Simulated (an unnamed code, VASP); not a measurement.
# C (Diamond): VASP beside the unnamed code, part 2 of 2

Aim: how closely do two programs agree when they are given the same cell, functional and k mesh?

VASP 6.6.1 and the unnamed code.

So far: The structure; VASP: G0W0 gap, PBE.

**3. The unnamed code: G0W0 gap, PBE**

Level of this step: the unnamed code beside VASP: G0W0 on Kohn-Sham DFT, plane waves, PBE, G0W0 (unnamed code).

The unnamed code runs on its default PAW (the set named soft_2) files.

The same cell, functional and mesh now go to the unnamed code, which takes its cutoff from its data sets.

Contents of input.yaml:

```yaml
crystal:
  lattice:
    - [0.0, 1.8183469191, 1.8183469191]
    - [1.8183469191, 0.0, 1.8183469191]
    - [1.8183469191, 1.8183469191, 0.0]
  atoms:
    - { symbol: C, position: [0.75, 0.75, 0.75] }
    - { symbol: C, position: [0.5, 0.5, 0.5] }
hamiltonian:
  xc: pbe
  pseudopotentials: { kind: paw }
kpoints:
  mp_grid: { grid: [8, 8, 8] }
scf:
  occupations: { method: fixed }
gw:
  n_empty_bands: 44
  ecut_chi: 150.0
  qp_bands: [v2, c2]
  qp_kpoints: band_edges
  screening: { model: contour_deformation }
```

Run with:

```sh
> dft run input.yaml --threads 4 --pin off --max-ram 9216MiB --backend cpu --events-out ev --progress --plain --runs-dir out
```

Numbers of over 12 decimals in the logs are rounded to 6 here.

The log of the run:

```text
Engine: dft, x86_64-unknown-linux-gnu
Pseudopotentials: kind: paw
Pseudopotential: C, paw, valence charge 4, recommended cutoff 420 eV (normal), C.paw
Functional definition: PBE
  parameter kappa = 0.804
  parameter beta = 0.066725
  exchange = pbe_x(kappa = kappa, mu = beta*pi^2/3)
  correlation = pbe_c(beta = beta)
Crystal: 2 atoms, lattice volume = 12.024 Å³
Basis set: ecut = 420 eV, 259 PW (Γ)
Bands: 8, of which v1, the nominal top of the filled ones, is band 4 counted from 1 (3 counted from 0)
Symmetry: 48 space group operations
Space group: Fd-3m (ITA 227), of the structure as read, at distance tolerance 2.3e-5 Å
k-points: 29 of 512
Non-local potential: C, projectors of the file, l = 0: 2, l = 1: 2, l = 2: 1
PAW form: soft (Blöchl's): semilocal exchange-correlation on the pseudo side does not see the compensation charge
PAW one-centre angular grid: C, 110 points (default); XC on 64 Gauss nodes
Initial density: superposition of atomic densities (neutral atoms: chi_scale 0, normalization atom), corrected by the library's trained network
Initial wavefunctions: pseudopotential atomic-orbital guess
Functional: x = pbe(κ = 0.804, μ = 0.219515), c = pbe(β = 0.066725)
SCF iter   1: F=—  HF=-501.571367 eV  |F-HF|=—  |Δ(HF+E_count)|=         —  Δρ=2.53e-3  dr2=4.41e-4  ethr=1.77e-3  ⟨swp⟩=3.9  Hψ=1353  notcnv=0  defer=47
preconditioner: auto → none  [insulator: Δε(μ)=4.032 eV  Ē_g=18.789 eV  n_scr=0 (ndim 8)  ℏωp=30.3 eV  f_vac=0.000  ε∞_Penn≈3.6]
SCF iter   2: F=—  HF=-501.571212 eV  |F-HF|=—  |Δ(HF+E_count)|=   1.55e-4  Δρ=1.10e-3  dr2=7.18e-5  ethr=5.52e-6  ⟨swp⟩=2.2  Hψ=544  notcnv=0  defer=54
SCF iter   3: F=—  HF=-501.571226 eV  |F-HF|=—  |Δ(HF+E_count)|=   1.39e-5  Δρ=1.08e-4  dr2=5.17e-7  ethr=8.98e-7  ⟨swp⟩=2.5  Hψ=399  notcnv=0  defer=48
iter 4 did not close the SCF: its close was put off for the readings that it lacked (scf_convergence_deferred on its scf_iter line)
SCF iter   4: F=-501.571226 eV  HF=-501.571226 eV  |F-HF|=7.08e-9  |Δ(HF+E_count)|=   5.27e-7  Δρ=2.75e-5  dr2=4.97e-8  ethr=6.46e-9  ⟨swp⟩=2.0  Hψ=346  notcnv=0  defer=45
iter 5 did not close the SCF: its close was put off for the readings that it lacked (scf_convergence_deferred on its scf_iter line)
SCF iter   5: F=-501.571226 eV  HF=-501.571226 eV  |F-HF|=4.06e-10  |Δ(HF+E_count)|=  9.30e-10  Δρ=4.26e-6  dr2=1.37e-9  ethr=6.21e-10  ⟨swp⟩=2.1  Hψ=347  notcnv=0  defer=46
SCF iter   6: F=-501.571226 eV  HF=-501.571226 eV  |F-HF|=3.64e-12  |Δ(HF+E_count)|=  2.50e-10  Δρ=3.40e-7  dr2=9.83e-12  ethr=1.71e-11  ⟨swp⟩=3.0  Hψ=1108  notcnv=0
SCF 1 converged in 6 iterations: F = -501.571226 eV  dr2 = 9.83e-12
  greatest PAW one-centre occupation: 0.635 electrons in one spin orbital (limit 2), on the C atom at site 1 (counted from 0), in its partial waves of l = 0
NSCF: frozen V_eff on 29 k-points
G₀W₀ screening: q 1/29
G₀W₀ screening: q 2/29 (q-point 23)
G₀W₀ screening: q 3/29 (q-point 26)
G₀W₀ screening: q 4/29 (q-point 7)
G₀W₀ screening: q 5/29 (q-point 8)
G₀W₀ screening: q 6/29 (q-point 9)
G₀W₀ screening: q 7/29 (q-point 10)
G₀W₀ screening: q 8/29 (q-point 11)
G₀W₀ screening: q 9/29 (q-point 14)
G₀W₀ screening: q 10/29 (q-point 15)
G₀W₀ screening: q 11/29 (q-point 16)
G₀W₀ screening: q 12/29 (q-point 19)
G₀W₀ screening: q 13/29 (q-point 22)
G₀W₀ screening: q 14/29 (q-point 24)
G₀W₀ screening: q 15/29 (q-point 25)
G₀W₀ screening: q 16/29 (q-point 27)
G₀W₀ screening: q 17/29 (q-point 12)
G₀W₀ screening: q 18/29 (q-point 17)
G₀W₀ screening: q 19/29 (q-point 20)
G₀W₀ screening: q 20/29 (q-point 28)
G₀W₀ screening: q 21/29 (q-point 2)
G₀W₀ screening: q 22/29 (q-point 3)
G₀W₀ screening: q 23/29 (q-point 4)
G₀W₀ screening: q 24/29 (q-point 6)
G₀W₀ screening: q 25/29 (q-point 13)
G₀W₀ screening: q 26/29 (q-point 18)
G₀W₀ screening: q 27/29 (q-point 29)
G₀W₀ screening: q 28/29 (q-point 5)
G₀W₀ screening: q 29/29 (q-point 21)
G₀W₀ self-energy: k 1/12
G₀W₀ self-energy: k 2/12
G₀W₀ self-energy: k 3/12
G₀W₀ self-energy: k 4/12
G₀W₀ self-energy: k 5/12
G₀W₀ self-energy: k 6/12
G₀W₀ self-energy: k 7/12
G₀W₀ self-energy: k 8/12
G₀W₀ self-energy: k 9/12
G₀W₀ self-energy: k 10/12
G₀W₀ self-energy: k 11/12
G₀W₀ self-energy: k 12/12
SCF converged after 6 iterations
Free energy (F): -501.571226 eV
Harris-Foulkes:  -501.571226 eV  (|F-HF|=3.64e-12)
Internal energy: -501.571226 eV  (E = F + TS)
E sigma→0 (E₀):  -501.571226 eV
Fermi energy:    12.285416 eV
--- Per-component energies (eV) ---
  E_band       = 29.291615
  E_kinetic    = 180.621209
  E_local      = -126.676225  (includes V_loc(G=0)·N_el)
  E_nonlocal   = 52.659004
  E_hartree    = 27.599690
  E_xc         = -96.402612
  E_vxc        = -119.603863  (∫ρ·V_xc dr)
  E_paw        = -198.104176  (= ΣΔE_a)
  E_vpaw       = -12.907881  (= ΣTr[D̂ρ^β])
  E_aug_tail   = 0.000017  (compensation charges beyond the density's cutoff)
  E_ewald      = -341.268132
  E_smearing   = -0.000000  (= −TS)
  E_closure    = 0.000000  (closes the sum)
  Σ components = -501.571226   (vs F -501.571226, Δ=0.00e0)
--- Band table (eV; the first three rows and the last of 29) ---
  k-point 0: bands = ["-8.4223", "12.2854", "12.2854", "12.2854", "17.7229", "17.7229", "17.7229", "24.2653"]
  k-point 1: bands = ["-8.0075", "9.9771", "11.6740", "11.6740", "18.5289", "18.5289", "18.8695", "24.7319"]
  k-point 2: bands = ["-6.7774", "5.9647", "10.6380", "10.6380", "19.8103", "19.8103", "19.8871", "25.9488"]
  k-point 28: bands = ["0.6239", "0.6239", "4.4541", "4.4541", "22.6490", "22.6490", "23.8576", "23.8576"]
--- G₀W₀: contour deformation, 6 samples at zero and on the imaginary axis and 2 off it, 512 q-points, 44 empty bands' worth ---
  eigenvalues of the whole cell's RPA ε∞ on this k-mesh (on a slab, of 1 + 4πα/V) = 5.6819, 5.6819, 5.6819; static W/v taken at q = 0 is 0.175999
  bands read: the sum over 48 bands ends inside a degenerate multiplet in 3 slots, whose members it reads at an even weight; the widest, k=0: bands 47 to 49 (counted from 1) at 2/3 each
  gw.qp_kpoints: band_edges: 12 of 29 stored k-points solved, in 1 pass; an edge of the gap read off the rows below is read off those points alone
    valence top: of the k-points left out ik 11 came nearest to being solved in a further pass, in band 4 (counted from 1, as in the quasiparticle table): it holds the edge there only if its correction is more favourable than any solved in that band by at least 0.719 eV; those differ by 0.497 eV
    conduction bottom: of the k-points left out ik 18 came nearest to being solved in a further pass, in band 5 (counted from 1, as in the quasiparticle table): it holds the edge there only if its correction is more favourable than any solved in that band by at least 0.774 eV; those differ by 0.571 eV
    ik  band        ε_KS         Σx   Σc(E_QP)       V_xc       Z   E_QP_lin       E_QP  E_QP is
     0     3     12.2854   -19.7952     1.7127   -17.5314  0.8246    11.7332    11.7343  root
     0     4     12.2854   -19.7952     1.7127   -17.5314  0.8246    11.7332    11.7343  root
     0     5     17.7229   -10.0893    -4.9920   -16.1822  0.8242    18.8295    18.8239  root
     0     6     17.7229   -10.0893    -4.9920   -16.1822  0.8242    18.8295    18.8239  root
     1     3     11.6740   -19.7851     1.8666   -17.3362  0.8229    11.0903    11.0916  root
     1     4     11.6740   -19.7851     1.8666   -17.3362  0.8229    11.0903    11.0916  root
     1     5     18.5289   -10.0192    -5.2304   -16.3901  0.8210    19.6760    19.6694  root
     1     6     18.5289   -10.0192    -5.2304   -16.3901  0.8210    19.6760    19.6694  root
     2     3     10.6380   -20.0463     2.2385   -17.1433  0.8194     9.9715     9.9735  root
     2     4     10.6380   -20.0463     2.2385   -17.1433  0.8194     9.9715     9.9735  root
     2     5     19.8103    -9.5430    -5.6805   -16.4272  0.8160    21.0227    21.0140  root
     2     6     19.8103    -9.5430    -5.6805   -16.4272  0.8160    21.0227    21.0140  root
     3     3      9.8920   -20.3339     2.5352   -17.0679  0.8164     9.1586     9.1612  root
     3     4      9.8920   -20.3339     2.5352   -17.0679  0.8164     9.1586     9.1612  root
     3     5     20.2575   -10.9614    -5.7289   -17.6196  0.8133    21.1921    21.1868  root
     3     6     20.4177    -9.0068    -5.8460   -16.0454  0.8163    21.6192    21.6104  root
     4     3      9.6311   -20.4457     2.6404   -17.0514  0.8153     8.8744     8.8772  root
     4     4      9.6311   -20.4457     2.6404   -17.0514  0.8153     8.8744     8.8772  root
     4     5     20.3482   -11.0949    -5.7661   -17.7694  0.8125    21.2618    21.2567  root
     4     6     20.5094    -8.7988    -5.8465   -15.8179  0.8177    21.6906    21.6821  root
     5     3     10.6706   -19.7322     2.1100   -16.9808  0.8202    10.0274    10.0291  root
     5     4     10.9605   -20.5284     2.2241   -17.6071  0.8191    10.2611    10.2632  root
     5     5     17.3189   -10.0091    -4.9014   -15.9095  0.8269    18.3223    18.3179  root
     5     6     19.7967   -10.0158    -5.5632   -16.7794  0.8153    21.0057    20.9972  root
[...]
27     3      5.3790   -20.6188     3.8300   -15.7757  0.7941     4.3570     4.3658  root
    27     4      5.3790   -20.6188     3.8300   -15.7757  0.7941     4.3570     4.3658  root
    27     5     18.9463    -8.7253    -5.3516   -14.8705  0.8290    19.7432    19.7399  root
    27     6     18.9463    -8.7253    -5.3516   -14.8705  0.8290    19.7432    19.7399  root
    28     3      4.4541   -20.3645     4.0696   -15.2463  0.7869     3.3946     3.4055  root
    28     4      4.4541   -20.3645     4.0696   -15.2463  0.7869     3.3946     3.4055  root
    28     5     22.6490    -7.5985    -6.1696   -14.7408  0.8131    23.6292    23.6217  root
    28     6     22.6490    -7.5985    -6.1696   -14.7408  0.8131    23.6292    23.6217  root
```

Wall time 4 s (4 threads of AMD EPYC 9B45 (Zen 5), shared host); peak memory 0.34 GiB.

Reading the cycles: dr2 is the Hartree energy of the density residual (eV), the measure of convergence; HF is the Harris–Foulkes estimate of the energy, which meets the free energy F at convergence.

**4. Side by side**

Known differences besides the potentials themselves: the two programs' PAW sets differ in cores and partial waves; the cutoff is 420 eV in the unnamed code and 440 eV in VASP; VASP leaves aspherical gradient terms in its spheres out (LASPH is not set), the unnamed code keeps them; the unnamed code integrates over frequency by contour deformation, VASP on a grid of NOMEGA points. Total energies have different zeros and are not compared.

The two programs side by side:

```csv
quantity,unnamed code,VASP,difference
G0W0 gap on the mesh (eV),5.26,5.22,+0.04
PBE gap under it (eV),4.02,4.01,+0.01
```

**5. What came out**

| Item | Value |
| --- | --- |
| difference in G0W0 gap on the mesh (G0W0 gap, PBE) | 0.039 eV |

In words: The difference in G0W0 gap on the mesh is 0.039 eV (G0W0 gap, PBE), within the 0.15 eV picked in this series as the mark of a large difference. Such differences can come from data sets, numerical settings and the points named under the comparisons, not from the functional's error against experiment.

[Lines on the potential files, build, host, timing and source positions are cut from VASP's logs without a mark.]

[Logs are printed without paths, hosts, clocks, repeated set-up lines and the standing remarks that a program may print on its own settings, such as how far it seeks lower states.]

[Hosts, paths, dates, database ids (printed as entryN), source tags and the programs' standing remarks are cut or masked in the printed files.]
